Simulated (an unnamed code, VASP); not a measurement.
# Cross-check of AlAs between VASP and the unnamed code

Aim: how closely do two programs agree when they are given the same cell, functional and k mesh? The cell is taken from a series of runs on this material, whose earlier steps may have relaxed, scaled, displaced or heated it; both programs get it as it stands.

Method: plane waves, with VASP 6.6.1 beside it; PBEsol, in the unnamed code.

## 1. The structure

The cell holds 2 atoms: 1 Al and 1 As. Its edges and angles: a = 3.906 Å, b = 3.906 Å, c = 24.700 Å, α = 90.0°, β = 90.0°, γ = 120.0°. Vacuum lies along c.

## 2. VASP: zone-centre phonons, PBEsol

Second derivatives magnify differences that forces hide, and they need a tight electronic threshold.

Lines of VASP's logs that name or quote its potential files are left out.

Contents of INCAR:

```
SYSTEM = AlAs
PREC = Accurate
ENCUT = 500
EDIFF = 1E-08
NELM = 120
ISMEAR = 0
SIGMA = 0.01
LREAL = .FALSE.
ALGO = Normal
GGA = PS
NBANDS = 10
LORBIT = 11
LWAVE = .FALSE.
LCHARG = .FALSE.
ISIF = 2
LDIPOL = .TRUE.
IDIPOL = 3
DIPOL = 0.5 0.5 0.405
LVHAR = .TRUE.
IBRION = 8
LASPH = .TRUE.
GGA_COMPAT = .FALSE.
EFERMI = MIDGAP
NELMDL = -8
KPAR = 2
```

Contents of POSCAR:

```
AlAs
1.0
    3.9056259669      0.0000000000      0.0000000000
   -1.9528129835      3.3823713050      0.0000000000
    0.0000000000      0.0000000000     24.7000000000
Al As
1 1
Direct
    0.3333333333      0.6666666667      0.4165586114
    0.6666666666      0.3333333334      0.3931579878
```

Contents of KPOINTS:

```
Automatic mesh
0
Gamma
9 9 1
0 0 0
```

PAW data sets: Al and As (PBE family, release 64).

Launch:

```console
mpirun -np 2 vasp_std
```

Numbers of over 12 decimals in the logs are rounded to 6 here.

Log:

```text
[banner, memory and clock lines left out]
running    2 mpi-ranks, on    1 nodes
 distrk:  each k-point on    1 cores,    2 groups
 distr:  one band on    1 cores,    1 groups

 POSCAR found type information on POSCAR AlAs
 POSCAR found :  2 types and       2 ions
|                                                                             |
|               ----> ADVICE to this user running VASP <----                  |
|                                                                             |
|     You enforced a specific xc type in the INCAR file but a different       |
|     [... a line on the potential file left out ...]
|     I HOPE YOU KNOW WHAT YOU ARE DOING!                                     |
|                                                                             |

 LDA part: xc-table for (Slater+PW92), standard interpolation
 POSCAR, INCAR and KPOINTS ok, starting setup
 FFT: planning ... GRIDC
 FFT: planning ... GRID_SOFT
 FFT: planning ... GRID
 WAVECAR not read
 entering main loop
       N       E                     dE             d eps       ncg     rms          rms(c)
DAV:   1     0.445572037316E+02    0.44557E+02   -0.20661E+03   240   0.466E+02
DAV:   2    -0.495904881479E+01   -0.49516E+02   -0.44713E+02   364   0.765E+01
DAV:   3    -0.936566045783E+01   -0.44066E+01   -0.44022E+01   316   0.310E+01
DAV:   4    -0.947188052234E+01   -0.10622E+00   -0.10620E+00   384   0.578E+00
DAV:   5    -0.947225147224E+01   -0.37095E-03   -0.37094E-03   368   0.365E-01
DAV:   6    -0.947225840282E+01   -0.69306E-05   -0.69306E-05   382   0.421E-02
DAV:   7    -0.947225845655E+01   -0.53725E-07   -0.53647E-07   374   0.408E-03
DAV:   8    -0.947225845830E+01   -0.17523E-08   -0.17278E-08   382   0.591E-04    0.376E+00
DAV:   9    -0.896910530562E+01    0.50315E+00   -0.12169E+00   296   0.352E+00    0.204E+00
DAV:  10    -0.886103184232E+01    0.10807E+00   -0.37102E-01   366   0.224E+00    0.748E-01
DAV:  11    -0.884607702419E+01    0.14955E-01   -0.44999E-02   338   0.932E-01    0.195E-01
DAV:  12    -0.884407604208E+01    0.20010E-02   -0.86739E-03   394   0.386E-01    0.947E-02
DAV:  13    -0.884411581693E+01   -0.39775E-04   -0.97534E-04   316   0.134E-01    0.526E-02
DAV:  14    -0.884360442504E+01    0.51139E-03   -0.16099E-03   340   0.146E-01    0.331E-02
[...]
DAV:  22    -0.884576315226E+01   -0.92783E-05   -0.54835E-07   304   0.218E-03    0.257E-04
DAV:  23    -0.884576609873E+01   -0.29465E-05   -0.66373E-08   310   0.914E-04    0.208E-04
DAV:  24    -0.884576663331E+01   -0.53458E-06   -0.93955E-09   326   0.349E-04    0.956E-05
DAV:  25    -0.884576687113E+01   -0.23782E-06   -0.48678E-09   290   0.222E-04    0.289E-05
DAV:  26    -0.884576691860E+01   -0.47474E-07   -0.20549E-10   350   0.733E-05    0.166E-05
DAV:  27    -0.884576693838E+01   -0.19776E-07   -0.47755E-10   280   0.693E-05    0.968E-06
DAV:  28    -0.884576694875E+01   -0.10369E-07    0.20450E-10   300   0.250E-05    0.475E-06
DAV:  29    -0.884576695274E+01   -0.39862E-08    0.24143E-10   298   0.190E-05
   1 F= -.88457670E+01 E0= -.88457670E+01  d E =0.000000E+00
 Linear response reoptimize wavefunctions to high precision
DAV:   1    -0.884576695328E+01   -0.54428E-09    0.29857E-10   262   0.887E-06
DAV:   2    -0.884576695327E+01    0.14666E-10    0.29852E-10   354   0.139E-06
 Linear response DOF=           4
 Linear response progress:
  Degree of freedom:   1/  4
       N       E                     dE             d eps       ncg     rms          rms(c)
RMM:   1    -0.740808150499E-02   -0.74081E-02    0.71229E-03  2057   0.579E-01
RMM:   2    -0.663893919707E-02    0.76914E-03   -0.60272E-04  1405   0.147E-01    0.584E-02
RMM:   3    -0.658427936685E-02    0.54660E-04   -0.56012E-05  1304   0.428E-02    0.344E-02
RMM:   4    -0.657977655678E-02    0.45028E-05   -0.33683E-05  1487   0.317E-02    0.443E-03
RMM:   5    -0.657203832036E-02    0.77382E-05   -0.13842E-06  1502   0.677E-03    0.157E-03
RMM:   6    -0.656746605755E-02    0.45723E-05   -0.18863E-07  1504   0.240E-03    0.610E-04
RMM:   7    -0.656546004536E-02    0.20060E-05   -0.25619E-08  1575   0.894E-04    0.173E-04
RMM:   8    -0.656519379582E-02    0.26625E-06   -0.37044E-09  1661   0.292E-04    0.549E-05
RMM:   9    -0.656509734939E-02    0.96446E-07    0.89556E-09  1596   0.123E-04    0.107E-05
RMM:  10    -0.656507596639E-02    0.21383E-07    0.16552E-09  1726   0.381E-05    0.500E-06
RMM:  11    -0.656505968038E-02    0.16286E-07   -0.24800E-09  1646   0.136E-05    0.130E-06
RMM:  12    -0.656506216683E-02   -0.24865E-08   -0.21038E-09  1758   0.446E-06    0.123E-06
 first order change of Fermi-energy  -0.10678E-03
 force on displaced ion       1 direction 1 : -13.960  -0.000   0.000
 Linear response progress:
  Degree of freedom:   2/  4
       N       E                     dE             d eps       ncg     rms          rms(c)
RMM:   1    -0.104184117834E-01   -0.10418E-01   -0.27884E-03   553   0.361E-01
RMM:   2    -0.102331578996E-01    0.18525E-03   -0.19414E-04   442   0.850E-02    0.536E-02
RMM:   3    -0.985909692122E-02    0.37406E-03   -0.22156E-04   469   0.495E-02    0.327E-02
RMM:   4    -0.972893983220E-02    0.13016E-03   -0.50820E-05   462   0.288E-02    0.162E-02
RMM:   5    -0.970384733419E-02    0.25092E-04   -0.18352E-05   499   0.204E-02    0.540E-03
RMM:   6    -0.973061725063E-02   -0.26770E-04   -0.26943E-06   493   0.785E-03    0.219E-03
RMM:   7    -0.975946766823E-02   -0.28850E-04   -0.15174E-06   485   0.463E-03    0.937E-04
RMM:   8    -0.977286705260E-02   -0.13399E-04   -0.95656E-07   499   0.299E-03    0.603E-04
RMM:   9    -0.977808397691E-02   -0.52169E-05   -0.13372E-06   495   0.309E-03    0.235E-04
RMM:  10    -0.977802341533E-02    0.60562E-07   -0.12174E-07   506   0.946E-04    0.170E-04
RMM:  11    -0.977579532302E-02    0.22281E-05   -0.20577E-07   507   0.116E-03    0.780E-05
RMM:  12    -0.977490106408E-02    0.89426E-06   -0.28665E-08   516   0.440E-04    0.595E-05
RMM:  13    -0.977445532542E-02    0.44574E-06   -0.12226E-08   514   0.302E-04    0.216E-05
RMM:  14    -0.977464788811E-02   -0.19256E-06   -0.30469E-09   510   0.122E-04    0.137E-05
RMM:  15    -0.977480769840E-02   -0.15981E-06   -0.61019E-10   514   0.654E-05    0.873E-06
RMM:  16    -0.977524205420E-02   -0.43436E-06   -0.12449E-09   509   0.600E-05    0.486E-06
RMM:  17    -0.977535215362E-02   -0.11010E-06   -0.11229E-09   486   0.175E-05    0.257E-06
RMM:  18    -0.977546719889E-02   -0.11505E-06   -0.13741E-09   482   0.137E-05    0.115E-06
RMM:  19    -0.977549395618E-02   -0.26757E-07   -0.14032E-09   459   0.497E-06    0.779E-07
RMM:  20    -0.977550975013E-02   -0.15794E-07   -0.19118E-10   442   0.414E-06    0.379E-07
RMM:  21    -0.977550889763E-02    0.85251E-09   -0.22308E-10   391   0.211E-06    0.212E-07
 first order change of Fermi-energy  -0.18418E+00
 force on displaced ion       1 direction 3 :  -0.000   0.000   0.049
 Linear response progress:
  Degree of freedom:   3/  4
       N       E                     dE             d eps       ncg     rms          rms(c)
RMM:   1    -0.447171437711E-01   -0.44717E-01    0.95934E-02  1878   0.117E+00
RMM:   2    -0.451624475110E-01   -0.44530E-03   -0.14877E-03  1468   0.237E-01    0.970E-02
RMM:   3    -0.453143680512E-01   -0.15192E-03   -0.20808E-04  1304   0.694E-02    0.539E-02
RMM:   4    -0.457084105021E-01   -0.39404E-03   -0.15156E-04  1511   0.537E-02    0.749E-03
RMM:   5    -0.456972561193E-01    0.11154E-04   -0.59958E-06  1508   0.130E-02    0.298E-03
RMM:   6    -0.456899830336E-01    0.72731E-05   -0.14140E-07  1642   0.255E-03    0.175E-03
RMM:   7    -0.456898581550E-01    0.12488E-06   -0.35579E-08  1510   0.102E-03    0.367E-04
RMM:   8    -0.456919653958E-01   -0.21072E-05   -0.95429E-09  1538   0.464E-04    0.659E-05
RMM:   9    -0.456918619815E-01    0.10341E-06    0.79725E-09  1629   0.187E-04    0.372E-05
RMM:  10    -0.456920031160E-01   -0.14113E-06    0.14025E-08  1741   0.522E-05    0.101E-05
RMM:  11    -0.456920259380E-01   -0.22822E-07    0.60127E-09  1710   0.199E-05    0.487E-06
RMM:  12    -0.456920010631E-01    0.24875E-07    0.17728E-09  1730   0.886E-06    0.173E-06
RMM:  13    -0.456919997352E-01    0.13279E-08   -0.50204E-09  1677   0.448E-06    0.347E-07
 first order change of Fermi-energy   0.11208E-03
 force on displaced ion       2 direction 1 : -13.956   0.000   0.000
 Linear response progress:
  Degree of freedom:   4/  4
       N       E                     dE             d eps       ncg     rms          rms(c)
RMM:   1    -0.597159298316E-01   -0.59716E-01    0.30746E-02   560   0.886E-01
RMM:   2    -0.595111174819E-01    0.20481E-03   -0.60708E-04   446   0.151E-01    0.673E-02
RMM:   3    -0.590671304763E-01    0.44399E-03   -0.67031E-04   454   0.872E-02    0.312E-02
RMM:   4    -0.591234261261E-01   -0.56296E-04   -0.44051E-05   458   0.263E-02    0.201E-02
RMM:   5    -0.593158719767E-01   -0.19245E-03   -0.17536E-05   478   0.203E-02    0.396E-03
RMM:   6    -0.593674117938E-01   -0.51540E-04   -0.11501E-06   474   0.438E-03    0.305E-03
RMM:   7    -0.594702868530E-01   -0.10288E-03   -0.32498E-06   490   0.750E-03    0.112E-03
RMM:   8    -0.594898233189E-01   -0.19536E-04   -0.82614E-07   487   0.288E-03    0.792E-04
RMM:   9    -0.594966122522E-01   -0.67889E-05   -0.13995E-06   482   0.313E-03    0.381E-04
RMM:  10    -0.594958704361E-01    0.74182E-06   -0.66504E-07   508   0.199E-03    0.204E-04
RMM:  11    -0.594924824345E-01    0.33880E-05   -0.31233E-07   485   0.129E-03    0.980E-05
RMM:  12    -0.594906546856E-01    0.18277E-05   -0.43073E-08   505   0.488E-04    0.664E-05
RMM:  13    -0.594888724978E-01    0.17822E-05   -0.29527E-08   502   0.371E-04    0.279E-05
RMM:  14    -0.594885548534E-01    0.31764E-06   -0.35006E-09   509   0.123E-04    0.194E-05
RMM:  15    -0.594887501002E-01   -0.19525E-06   -0.40562E-10   489   0.821E-05    0.799E-06
RMM:  16    -0.594890947822E-01   -0.34468E-06    0.11242E-09   487   0.300E-05    0.653E-06
RMM:  17    -0.594896354840E-01   -0.54070E-06    0.21622E-09   499   0.300E-05    0.386E-06
RMM:  18    -0.594897946680E-01   -0.15918E-06    0.30688E-09   481   0.114E-05    0.289E-06
RMM:  19    -0.594900193118E-01   -0.22464E-06    0.21135E-10   488   0.119E-05    0.675E-07
RMM:  20    -0.594900542513E-01   -0.34940E-07    0.66951E-10   457   0.643E-06    0.771E-07
RMM:  21    -0.594900679272E-01   -0.13676E-07    0.70149E-10   442   0.476E-06    0.333E-07
RMM:  22    -0.594900658504E-01    0.20768E-08   -0.95612E-10   444   0.459E-06    0.256E-07
 first order change of Fermi-energy   0.86977E+00
 force on displaced ion       2 direction 3 :  -0.000   0.000  -6.226
 Linear response finished
```

OUTCAR, selected parts (step 2):

```text
ion  position               nearest neighbor table
   1  0.333  0.667  0.417-   2 2.33   2 2.33   2 2.33
   2  0.667  0.333  0.393-   1 2.33   1 2.33   1 2.33

  LATTYP: Found a hexagonal cell.
 ALAT       =     3.9056259669
 C/A-ratio  =     6.3242103082

 Subroutine GETGRP returns: Found  6 space group operations
 (whereof  6 operations were pure point group operations)

The static configuration has the point symmetry C_3v.

 Found     12 irreducible k-points:

   k-points           NKPTS =     12   k-points in BZ     NKDIM =     12   number of bands    NBANDS=     10

   dimension x,y,z NGX =    28 NGY =   28 NGZ =  180
   dimension x,y,z NGXF=    56 NGYF=   56 NGZF=  360

   ENCUT  =  500.0 eV  36.75 Ry    6.06 a.u.   7.12  7.12 45.03*2*pi/ulx,y,z

   NELECT =       8.0000    total number of electrons

 k-points in reciprocal lattice and weights: Automatic mesh
   0.00000000  0.00000000  0.00000000       0.012
   0.11111111  0.00000000  0.00000000       0.074
   0.22222222  0.00000000  0.00000000       0.074
   0.33333333  0.00000000  0.00000000       0.074
   0.44444444  0.00000000  0.00000000       0.074
   0.11111111  0.11111111  0.00000000       0.074
   0.22222222  0.11111111  0.00000000       0.148
   0.33333333  0.11111111  0.00000000       0.148
   0.44444444  0.11111111  0.00000000       0.074
   0.22222222  0.22222222  0.00000000       0.074
   0.33333333  0.22222222  0.00000000       0.148
   0.33333333  0.33333333  0.00000000       0.025

 dipolmoment           0.000000      0.000000     -0.080086 electrons x Angstroem

 average (electrostatic) potential at core
       1 -83.5708       2 -56.8252

  Total        1.9736271      1.9736271      0.0123540     -0.0000000     -0.0000000     -0.0000000
  in kB        9.6909600      9.6909600      0.0606611     -0.0000000     -0.0000000     -0.0000000
  external PRESSURE =       6.4808604 kB  Pullay stress =       0.0000000 kB

  energy-cutoff  :      500.00
  volume of cell :      326.29
      direct lattice vectors                 reciprocal lattice vectors
     3.905625967  0.000000000  0.000000000     0.256040903  0.147825284  0.000000000
    -1.952812984  3.382371305  0.000000000     0.000000000  0.295650569  0.000000000
     0.000000000  0.000000000 24.700000000     0.000000000  0.000000000  0.040485830

 POSITION                                       TOTAL-FORCE (eV/Angst)
 -----------------------------------------------------------------------------------
     -0.00000      2.25491     10.28900        -0.000000      0.000000      0.021477
      1.95281      1.12746      9.71100         0.000000     -0.000000     -0.021477
 -----------------------------------------------------------------------------------
    total drift:                                0.000000     -0.000000     -0.000021

 Eigenvectors and eigenvalues of the dynamical matrix
 ----------------------------------------------------

   1 f  =   13.114137 THz    82.398552 2PiTHz  437.440521 cm-1    54.235688 meV
             X         Y         Z           dx          dy          dz
     -0.000000  2.254914 10.288998     0.690577   -0.508327    0.000000
      1.952813  1.127457  9.711002    -0.414347    0.304997   -0.000000

   2 f  =   13.114137 THz    82.398552 2PiTHz  437.440521 cm-1    54.235688 meV
             X         Y         Z           dx          dy          dz
     -0.000000  2.254914 10.288998     0.508327    0.690577   -0.000000
      1.952813  1.127457  9.711002    -0.304997   -0.414347    0.000000

   3 f  =    5.447136 THz    34.225365 2PiTHz  181.696901 cm-1    22.527534 meV
             X         Y         Z           dx          dy          dz
     -0.000000  2.254914 10.288998     0.000000   -0.000000   -0.486956
      1.952813  1.127457  9.711002    -0.000000   -0.000000    0.873426

   4 f/i=    0.000967 THz     0.006075 2PiTHz    0.032250 cm-1     0.003998 meV
             X         Y         Z           dx          dy          dz
     -0.000000  2.254914 10.288998    -0.028529    0.513705    0.000000
      1.952813  1.127457  9.711002    -0.047549    0.856173    0.000000

   5 f/i=    0.000967 THz     0.006075 2PiTHz    0.032250 cm-1     0.003998 meV
             X         Y         Z           dx          dy          dz
     -0.000000  2.254914 10.288998    -0.513705   -0.028529   -0.000000
      1.952813  1.127457  9.711002    -0.856173   -0.047549   -0.000000

   6 f/i=    3.131139 THz    19.673530 2PiTHz  104.443571 cm-1    12.949347 meV
             X         Y         Z           dx          dy          dz
     -0.000000  2.254914 10.288998    -0.000000   -0.000000    0.873426
      1.952813  1.127457  9.711002    -0.000000   -0.000000    0.486956

 ELASTIC MODULI CONTR FROM IONIC RELAXATION (kBar)
 Direction    XX          YY          ZZ          XY          YZ          ZX
 --------------------------------------------------------------------------------
 XX         -84.2789     19.1248     -6.6443      0.0000    -31.9259      0.0000
 YY          19.1248    -84.2789     -6.6443      0.0000     31.9259     -0.0000
 ZZ          -6.6443     -6.6443     -1.3551      0.0000      0.0000     -0.0000
 XY           0.0000      0.0000      0.0000    -51.7019     -0.0000    -35.2273
 YZ         -31.9259     31.9259      0.0000     -0.0000    -19.7143      0.0000
 ZX           0.0000     -0.0000     -0.0000    -35.2273      0.0000    -24.0023
 --------------------------------------------------------------------------------

 vacuum level on the upper side and lower side of the slab         0.663         1.760
```

The gap is read on the k-mesh alone, so it is an upper bound where the band edges lie off the mesh. Energies printed during the response cycles are not total energies of the cell. The PAW data sets were made with PBE, which is usual practice but a small mismatch for other functionals.

## Correction: the dipole correction in a response run

The input of VASP's phonon run in step 2 combines linear response (IBRION = 8) with the dipole correction (LDIPOL). VASP doesn't warn of that, but in this version the combination can spoil the modes that move atoms along the normal. The modes show it: a free slab can be moved in any direction at no cost, so three of them must be zero, yet only two lie within 10 cm⁻¹ of zero.

The rerun leaves the dipole correction out. Changes to INCAR:

```diff
-LDIPOL = .TRUE.
-IDIPOL = 3
-DIPOL = 0.5 0.5 0.405
-LVHAR = .TRUE.
```

Before and after:

| run | LDIPOL |
| --- | --- |
| first run | on |
| rerun | off |
| finite displacements | on |

The modes in cm⁻¹, with imaginary ones negative and each column sorted, so that a row need not be the same vibration throughout:

| no. | first run | rerun | finite displacements |
| --- | --- | --- | --- |
| 1 | -104.4 | 0.0 | 0.0 |
| 2 | 0.0 | 0.0 | 0.0 |
| 3 | 0.0 | 0.0 | 0.0 |
| 4 | 181.7 | 177.6 | 177.7 |
| 5 | 437.4 | 437.4 | 437.4 |
| 6 | 437.4 | 437.4 | 437.4 |

Finite displacements (IBRION = 6) are an independent check, and do work with the dipole correction. Row by row, the rerun and that check differ by at most 0.2 cm⁻¹. Differences are taken before rounding. The first run was on 2 MPI ranks of Intel Xeon Platinum 8559C (Emerald Rapids), shared host. The new runs used another build of VASP 6.6.1, on 2 MPI ranks of AMD EPYC (Zen 3) in a virtual machine, shared host.

Row by row, the first run and the rerun differ most at no. 1 (-104.4 against 0.0 cm⁻¹). These values supersede the first ones. Other numbers and conclusions above still rest on the first settings, and may be off too.

(Continued in part 2 of 2.)

[Lines on the potential files, build, host, timing and source positions are cut from VASP's logs without a mark.]

[Logs are printed without paths, hosts, clocks, repeated set-up lines and the standing remarks that a program may print on its own settings, such as how far it seeks lower states.]

[Hosts, paths, dates, database ids (printed as entryN), source tags and the programs' standing remarks are cut or masked in the printed files.]

[VASP runs that did not converge can be left out without a line of their own.]
